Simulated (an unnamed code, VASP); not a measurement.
# Cross-check of WS2 between VASP and the unnamed code, part 3 of 3

Wanted: the spread between two codes on one cell, functional and k mesh. The cell is taken from a series of runs on this material, whose earlier steps may have relaxed, scaled, displaced or heated it; both programs get it as it stands.

VASP 6.6.1 and the unnamed code.

So far: Set-up; the unnamed code: zone-centre phonons, PBEsol, pair 1; VASP: zone-centre phonons, PBEsol, pair 1; Differences.

### Step 5. VASP: zone-centre phonons, PBEsol, pair 2

Level of this step: PBEsol, no spin polarisation; plane waves and PAW (W, S) (VASP).

Second derivatives magnify differences that forces hide, and they need a tight electronic threshold.

Contents of INCAR:

```
SYSTEM = WS2
PREC = Accurate
ENCUT = 600
EDIFF = 1E-08
NELM = 120
ISMEAR = 0
SIGMA = 0.01
LREAL = .FALSE.
ALGO = Normal
GGA = PS
NBANDS = 15
LASPH = .TRUE.
LORBIT = 11
LWAVE = .FALSE.
LCHARG = .FALSE.
ISIF = 2
LDIPOL = .TRUE.
IDIPOL = 3
DIPOL = 0.5 0.5 0.333
LVHAR = .TRUE.
IBRION = 8
GGA_COMPAT = .FALSE.
EFERMI = MIDGAP
NELMDL = -8
KPAR = 2
```

Contents of POSCAR:

```
WS2
1.0
    3.1458467052      0.0000000000      0.0000000000
   -1.5729233526      2.8061146579      0.0000000000
    0.0000000000      0.0000000000     30.0000000000
W S
1 2
Direct
    0.3344240733      0.6688481466      0.3333333333
    0.6661212967      0.3322425933      0.3849919613
    0.6661212967      0.3322425933      0.2816747054
```

Contents of KPOINTS:

```
Automatic mesh
0
Gamma
12 12 1
0 0 0
```

The projector-augmented-wave data sets are W and S (PBE family, release 64).

Started as:

```
$ mpirun -np 2 vasp_std
```

Numbers of over 12 decimals in the logs are rounded to 6 here.

What it wrote:

```text
[banner, memory and clock lines left out]
running    2 mpi-ranks, on    1 nodes
[...]
[... a notice as in an earlier step ...]

 LDA part: xc-table for (Slater+PW92), standard interpolation
 POSCAR, INCAR and KPOINTS ok, starting setup
[...]
entering main loop
       N       E                     dE             d eps       ncg     rms          rms(c)
DAV:   1     0.145521444355E+03    0.14552E+03   -0.61133E+03  1290   0.946E+02
DAV:   2    -0.701387769097E+01   -0.15254E+03   -0.14051E+03  2231   0.167E+02
DAV:   3    -0.262585874999E+02   -0.19245E+02   -0.19084E+02  1808   0.746E+01
DAV:   4    -0.266613956066E+02   -0.40281E+00   -0.40101E+00  1698   0.135E+01
[...]
DAV:  28    -0.252716262103E+02   -0.47748E-07    0.54082E-10  1436   0.675E-05    0.297E-05
DAV:  29    -0.252716262363E+02   -0.26026E-07    0.68391E-10  1149   0.451E-05    0.111E-05
DAV:  30    -0.252716262450E+02   -0.86268E-08    0.79065E-10  1338   0.267E-05
   1 F= -.25271626E+02 E0= -.25271626E+02  d E =0.000000E+00
[...]
RMM:  10    -0.936589546229E-01    0.54426E-06    0.12051E-08  2373   0.126E-04    0.863E-05
RMM:  11    -0.936588949581E-01    0.59665E-07    0.13620E-08  2439   0.103E-04    0.179E-05
RMM:  12    -0.936589005495E-01   -0.55913E-08   -0.77007E-08  2543   0.830E-05    0.885E-06
 first order change of Fermi-energy  -0.23518E-01
 force on displaced ion       2 direction 2 :  -0.000 -10.272   0.505
 Linear response progress:
  Degree of freedom:   6/  6
       N       E                     dE             d eps       ncg     rms          rms(c)
RMM:   1    -0.190799519511E+00   -0.19080E+00   -0.10758E-01  3652   0.249E+00
RMM:   2    -0.152133567137E+00    0.38666E-01   -0.17308E-02  2180   0.811E-01    0.388E-01
RMM:   3    -0.147303958419E+00    0.48296E-02   -0.13567E-02  2316   0.432E-01    0.286E-01
RMM:   4    -0.146675600763E+00    0.62836E-03   -0.94647E-04  2117   0.157E-01    0.168E-01
[...]
RMM:  24    -0.147369883850E+00   -0.40060E-07   -0.93434E-08  2154   0.617E-05    0.296E-07
RMM:  25    -0.147369910849E+00   -0.26999E-07   -0.88194E-08  2257   0.618E-05    0.166E-07
RMM:  26    -0.147369919520E+00   -0.86706E-08   -0.88463E-08  2094   0.614E-05    0.656E-08
 first order change of Fermi-energy   0.51636E+00
 force on displaced ion       2 direction 3 :  -0.000   0.510 -20.246
 Linear response finished
```

From OUTCAR (step 5):

```text
  Total       -0.6391492     -2.4683968     -0.0987529      0.0000000      0.0000000      0.0000000
  in kB       -3.8667723    -14.9334905     -0.5974428      0.0000000      0.0000000      0.0000000
  external PRESSURE =      -6.4659019 kB  Pullay stress =       0.0000000 kB

 POSITION                                       TOTAL-FORCE (eV/Angst)
 -----------------------------------------------------------------------------------
      0.00000      1.87686     10.00000        -0.000000      0.002520      0.000000
      1.57292      0.93231     11.54976         0.000000     -0.001260     -0.029234
      1.57292      0.93231      8.45024         0.000000     -0.001260      0.029234
 -----------------------------------------------------------------------------------
    total drift:                               -0.000000     -0.000101     -0.000001

[... 1 part as in an earlier step ...]

[... 1 further part left out ...]
```

### Step 6. The unnamed code: zone-centre phonons, PBEsol, pair 2

The same cell, functional and mesh now go to the unnamed code, which takes its cutoff from its data sets.

The cell is taken from a series of runs on this material, whose earlier steps may have relaxed, scaled, displaced or heated it; both programs get it as it stands.

Contents of input.yaml:

```yaml
crystal:
  lattice:
    - [3.1458467052, 0.0, 0.0]
    - [-1.5729233526, 2.8061146579, 0.0]
    - [0.0, 0.0, 30.0]
  atoms:
    - { symbol: W, position: [0.3344240733, 0.6688481466, 0.3333333333] }
    - { symbol: S, position: [0.6661212967, 0.3322425933, 0.3849919613] }
    - { symbol: S, position: [0.6661212967, 0.3322425933, 0.2816747054] }
  periodic: [true, true, false]
kpoints:
  mp_grid: { grid: [12, 12, 1] }
hamiltonian:
  xc: pbesol
  pseudopotentials: { kind: paw, paw: { folder: soft_1 }, xc_functional: pbe }
scf:
  occupations: { method: fixed }
output:
  eigenvalues: true
phonons:
  method: dfpt
```

Started as:

```
$ dft run input.yaml --threads 4 --pin off --max-ram 16384MiB --backend cpu --events-out ev --progress --plain --runs-dir out
```

What it wrote:

```text
[...]
Crystal: 3 atoms, lattice volume = 264.828 Å³
Basis set: ecut = 420 eV, 5201 PW (Γ), exchange–correlation on 48×48×432 points (8 copies of the dense FFT grid, shifted against one another)
Bands: 17, of which v1, the nominal top of the filled ones, is band 13 counted from 1 (12 counted from 0)
Symmetry: 4 space group operations
k-points: 43 of 144 (irreducible under 2 space group operations, time reversal used)
[...]
k-point 2: bands = [... 9 lower, -8.1602, -7.9265, -7.1765, -6.1443, -3.4395, -3.0081, -2.8674, -2.1357]
  k-point 42: bands = [... 9 lower, -9.3489, -9.0529, -7.5745, -6.5054, -3.3204, -2.3853, -2.3349, -0.6816]
[...]
ASR residual: 1.387e-4 → 0.000e0 eV/Å²; symmetrization residual: 5.890e-6 eV/Å²
  ASR residual per site (eV/Å²): 1.39e-4 3.10e-5 3.10e-5
  Γ frequencies (cm⁻¹): 0.00 0.00 0.00 288.36 293.91 345.26 352.93 414.17 430.55
[...]
[key lines of the parts left out:]
SCF converged after 12 iterations
Free energy (F): -12030.035170 eV
Fermi energy:    -5.733972 eV
```

It took 38 s on 4 threads of Arm Neoverse V2, shared host; peak memory 1 GiB.

### Step 7. Side by side

What differs besides the data sets and the points named for the pairs above, as far as they apply: the data sets hold 26 valence electrons in the unnamed code (on its PAW soft_1 files) and 18 in VASP. Total energies have different zeros and are not compared.

Compared:

```tsv
quantity	unnamed code	VASP	difference
frequency 9 of the sorted lists (cm⁻¹)	430.6	461.1	-30.5
```

That frequency is where the two lists differ most. Here are all the zone-centre modes by rising frequency (cm⁻¹; imaginary ones negative). Three are rigid translations and should lie at zero:

```tsv
program	modes
unnamed code	0.0, 0.0, 0.0, 288.4, 293.9, 345.3, 352.9, 414.2, 430.6
VASP	-28.7, 0.0, 0.0, 290.3, 295.8, 347.3, 355.0, 418.7, 461.1
```

Not compared: the zone-centre modes one by one (VASP has an acoustic mode far from zero). Where the cell holds vacuum, a pressure given here is an average over it and none of the material.

### Step 8. The unnamed code: zone-centre phonons, PBEsol, pair 3

Second derivatives magnify differences that forces hide, and they need a tight electronic threshold.

The cell is taken from a series of runs on this material, whose earlier steps may have relaxed, scaled, displaced or heated it; both programs get it as it stands.

input.yaml, the sections that differ from step 6:

```yaml
crystal:
  lattice:
    - [3.2716805735, 0.0, 0.0]
    - [-1.6358402867, 2.7243831631, 0.0]
    - [0.0, 0.0, 30.0]
  atoms:
    - { symbol: W, position: [0.3316988488, 0.6633976975, 0.3333333333] }
    - { symbol: S, position: [0.6674839089, 0.3349678177, 0.3848037446] }
    - { symbol: S, position: [0.6674839089, 0.3349678177, 0.2818629221] }
  periodic: [true, true, false]
# kpoints, hamiltonian, scf, output, phonons: as in step 6
```

What it wrote:

```text
[...]
Crystal: 3 atoms, lattice volume = 267.399 Å³
Basis set: ecut = 420 eV, 5265 PW (Γ), exchange–correlation on 48×48×432 points (8 copies of the dense FFT grid, shifted against one another)
Bands: 17, of which v1, the nominal top of the filled ones, is band 13 counted from 1 (12 counted from 0)
Symmetry: 4 space group operations
k-points: 43 of 144 (irreducible under 2 space group operations, time reversal used)
[...]
k-point 2: bands = [... 9 lower, -8.5757, -8.3074, -7.0713, -6.0174, -3.2631, -3.2208, -3.0650, -2.3032]
  k-point 42: bands = [... 9 lower, -9.2227, -9.2104, -7.6509, -6.3127, -3.4939, -2.8524, -2.2702, -0.6923]
[...]
ASR residual: 1.095e-4 → 0.000e0 eV/Å²; symmetrization residual: 8.648e-6 eV/Å²
  ASR residual per site (eV/Å²): 5.05e-5 1.09e-4 1.09e-4
  Γ frequencies (cm⁻¹): 0.00 0.00 0.00 286.71 292.23 341.84 351.17 413.73 428.03
[...]
[key lines of the parts left out:]
SCF converged after 11 iterations
Free energy (F): -12030.010466 eV
Fermi energy:    -5.694508 eV
```

It took 38 s on 4 threads of Arm Neoverse V2, shared host; peak memory 1 GiB.

### Step 9. VASP: zone-centre phonons, PBEsol, pair 3

The same cell, functional and mesh now go to VASP, with its own data sets.

INCAR is that of step 5.

Contents of POSCAR:

```
WS2
1.0
    3.2716805735      0.0000000000      0.0000000000
   -1.6358402867      2.7243831631      0.0000000000
    0.0000000000      0.0000000000     30.0000000000
W S
1 2
Direct
    0.3316988488      0.6633976975      0.3333333333
    0.6674839089      0.3349678177      0.3848037446
    0.6674839089      0.3349678177      0.2818629221
```

KPOINTS is that of step 5.

Started as:

```
$ mpirun -np 2 vasp_std
```

What it wrote:

```text
[... set-up lines as in an earlier step ...]
 entering main loop
       N       E                     dE             d eps       ncg     rms          rms(c)
DAV:   1     0.145682790284E+03    0.14568E+03   -0.60888E+03  1290   0.942E+02
DAV:   2    -0.639280887983E+01   -0.15208E+03   -0.14035E+03  2192   0.165E+02
DAV:   3    -0.262202423158E+02   -0.19827E+02   -0.19674E+02  1815   0.753E+01
DAV:   4    -0.266525171728E+02   -0.43227E+00   -0.42991E+00  1719   0.139E+01
[...]
DAV:  29    -0.252458211361E+02   -0.23944E-07    0.71143E-10  1331   0.488E-05    0.157E-05
DAV:  30    -0.252458211462E+02   -0.10028E-07    0.80481E-10  1156   0.324E-05    0.680E-06
DAV:  31    -0.252458211477E+02   -0.14957E-08    0.85882E-10  1303   0.143E-05
   1 F= -.25245821E+02 E0= -.25245821E+02  d E =0.000000E+00
 Linear response reoptimize wavefunctions to high precision
DAV:   1    -0.252458211487E+02   -0.10241E-08    0.86433E-10  1184   0.752E-06
DAV:   2    -0.252458211487E+02    0.90949E-12    0.87064E-10  1394   0.337E-06
 Linear response DOF=           6
 Linear response progress:
[...]
RMM:  10    -0.926601175649E-01    0.46965E-06   -0.22160E-10  2376   0.855E-05    0.853E-05
RMM:  11    -0.926599139300E-01    0.20363E-06   -0.44118E-08  2346   0.688E-05    0.177E-05
RMM:  12    -0.926599204278E-01   -0.64978E-08   -0.26223E-08  2503   0.447E-05    0.920E-06
 first order change of Fermi-energy   0.12792E-01
 force on displaced ion       2 direction 2 :  -0.000 -10.614  -0.671
 Linear response progress:
  Degree of freedom:   6/  6
       N       E                     dE             d eps       ncg     rms          rms(c)
RMM:   1    -0.188048030191E+00   -0.18805E+00   -0.94032E-02  3637   0.247E+00
RMM:   2    -0.151157288608E+00    0.36891E-01   -0.14516E-02  2178   0.802E-01    0.383E-01
RMM:   3    -0.146638459841E+00    0.45188E-02   -0.13244E-02  2315   0.427E-01    0.282E-01
RMM:   4    -0.146052102468E+00    0.58636E-03   -0.91938E-04  2115   0.154E-01    0.165E-01
[...]
RMM:  24    -0.146737061359E+00   -0.42206E-07   -0.10229E-08  2109   0.446E-05    0.414E-07
RMM:  25    -0.146737084643E+00   -0.23284E-07    0.10184E-10  2209   0.446E-05    0.176E-07
RMM:  26    -0.146737089308E+00   -0.46650E-08    0.50067E-09  1999   0.441E-05    0.764E-08
 first order change of Fermi-energy   0.52096E+00
 force on displaced ion       2 direction 3 :  -0.000  -0.677 -20.078
 Linear response finished
```

From OUTCAR (step 9):

```text
  Total       -3.0956207     -0.8841341     -0.1052547     -0.0000000      0.0000000      0.0000000
  in kB      -18.5480387     -5.2974684     -0.6306549     -0.0000000      0.0000000      0.0000000
  external PRESSURE =      -8.1587207 kB  Pullay stress =       0.0000000 kB

 POSITION                                       TOTAL-FORCE (eV/Angst)
 -----------------------------------------------------------------------------------
      0.00000      1.80735     10.00000        -0.000000     -0.002935      0.000000
      1.63584      0.91258     11.54411         0.000000      0.001468     -0.031525
      1.63584      0.91258      8.45589         0.000000      0.001468      0.031525
 -----------------------------------------------------------------------------------
    total drift:                               -0.000000      0.000283     -0.000002

[... 1 part as in an earlier step ...]

[... 1 further part left out ...]
```

### Step 10. Side by side

What differs besides the data sets and the points named for the pairs above, as far as they apply: the data sets hold 26 valence electrons in the unnamed code (on its PAW soft_1 files) and 18 in VASP. Total energies have different zeros and are not compared.

The two programs side by side:

```tsv
quantity	unnamed code	VASP	difference
frequency 9 of the sorted lists (cm⁻¹)	428.0	458.4	-30.4
```

That frequency is where the two lists differ most. Here are all the zone-centre modes by rising frequency (cm⁻¹; imaginary ones negative). Three are rigid translations and should lie at zero:

```tsv
program	modes
unnamed code	0.0, 0.0, 0.0, 286.7, 292.2, 341.8, 351.2, 413.7, 428.0
VASP	-28.7, -0.1, 0.0, 288.6, 294.2, 343.8, 353.2, 418.2, 458.4
```

Not compared: the zone-centre modes one by one (VASP has an acoustic mode far from zero). Where the cell holds vacuum, a pressure given here is an average over it and none of the material.

### Step 11. Summary of results

| Item | Value |
| --- | --- |
| difference in frequency 9 of the sorted lists (zone-centre phonons, PBEsol, pair 1) | -31 cm⁻¹ |
| difference in frequency 9 of the sorted lists (zone-centre phonons, PBEsol, pair 2) | -31 cm⁻¹ |
| difference in frequency 9 of the sorted lists (zone-centre phonons, PBEsol, pair 3) | -30 cm⁻¹ |

The difference in frequency 9 of the sorted lists is -31 cm⁻¹ (zone-centre phonons, PBEsol, pair 1). The data sets hold unlike numbers of valence electrons (26 in the unnamed code and 18 in VASP), so part of the differences may come from the potentials. What causes the difference of the zone-centre phonons, PBEsol, pair 1 pair stays open here. What causes the difference of the zone-centre phonons, PBEsol, pair 2 pair stays open here. What causes the difference of the zone-centre phonons, PBEsol, pair 3 pair stays open here. Such differences can come from data sets, numerical settings and the points named under the comparisons, not from the functional's error against experiment.

### Going back: the dipole correction in a response run

Step 3, named below, is in an earlier part.

The input of VASP's phonon run in step 5 combines linear response (IBRION = 8) with the dipole correction (LDIPOL). VASP doesn't warn of that, but in this version the combination can spoil the modes that move atoms along the normal. The modes show it: a free slab can be moved in any direction at no cost, so three of them must be zero, yet only two lie within 10 cm⁻¹ of zero.

The rerun leaves the dipole correction out. Changes to INCAR:

```diff
-LDIPOL = .TRUE.
-IDIPOL = 3
-DIPOL = 0.5 0.5 0.333
-LVHAR = .TRUE.
-KPAR = 2
+KPAR = 8
```

KPAR shares the k points among the ranks. The runs side by side:

| run | LDIPOL |
| --- | --- |
| first run | on |
| rerun | off |
| finite displacements | on |

The modes in cm⁻¹, with imaginary ones negative and each column sorted, so that a row need not be the same vibration throughout:

| no. | first run | rerun | finite displacements | unnamed code, unchanged |
| --- | --- | --- | --- | --- |
| 1 | -28.7 | 0.0 | 0.0 | 0.0 |
| 2 | 0.0 | 0.0 | 0.0 | 0.0 |
| 3 | 0.0 | 0.0 | 0.0 | 0.0 |
| 4 | 290.3 | 290.2 | 290.2 | 288.4 |
| 5 | 295.8 | 295.8 | 295.8 | 293.9 |
| 6 | 347.3 | 347.3 | 347.3 | 345.3 |
| 7 | 355.0 | 355.0 | 355.0 | 352.9 |
| 8 | 418.7 | 418.1 | 418.1 | 414.2 |
| 9 | 461.1 | 432.6 | 432.6 | 430.6 |

Finite displacements (IBRION = 6) are an independent check, and do work with the dipole correction. Row by row, the rerun and that check differ by at most 0.1 cm⁻¹. The first run was on 2 MPI ranks of Intel Xeon Platinum 8259CL at 2.50GHz (Skylake/Cascade Lake), shared host. The new runs used another build of VASP 6.6.1, on 8 MPI ranks of AMD EPYC (Zen 3) in a virtual machine, shared host.

Other runs of this study shared this setting, and were rerun too (modes are numbered from the lowest):

| run | quantity | first | rerun |
| --- | --- | --- | --- |
| PBEsol phonon run, first cell vector 3.240 Å (step 3) | mode 1 (cm⁻¹) | -28.7 | -0.1 |
|  | mode 9 (cm⁻¹) | 461.1 | 432.6 |
| PBEsol phonon run, first cell vector 3.272 Å (step 9) | mode 1 (cm⁻¹) | -28.7 | -0.1 |
|  | mode 9 (cm⁻¹) | 458.4 | 430.1 |

Row by row, the first run and the rerun differ most at no. 1 (-28.7 against 0.0 cm⁻¹) and no. 9 (461.1 against 432.6 cm⁻¹). Row by row, the rerun and the unnamed code differ by at most 4.0 cm⁻¹. The new values replace the first ones. The other numbers above are still those of the first settings.

[Lines on the potential files, build, host, timing and source positions are cut from VASP's logs without a mark.]

[Logs are printed without paths, hosts, clocks, repeated set-up lines and the standing remarks that a program may print on its own settings, such as how far it seeks lower states.]

[Hosts, paths, dates, database ids (printed as entryN), source tags and the programs' standing remarks are cut or masked in the printed files.]

[VASP runs that did not converge can be left out without a line of their own.]
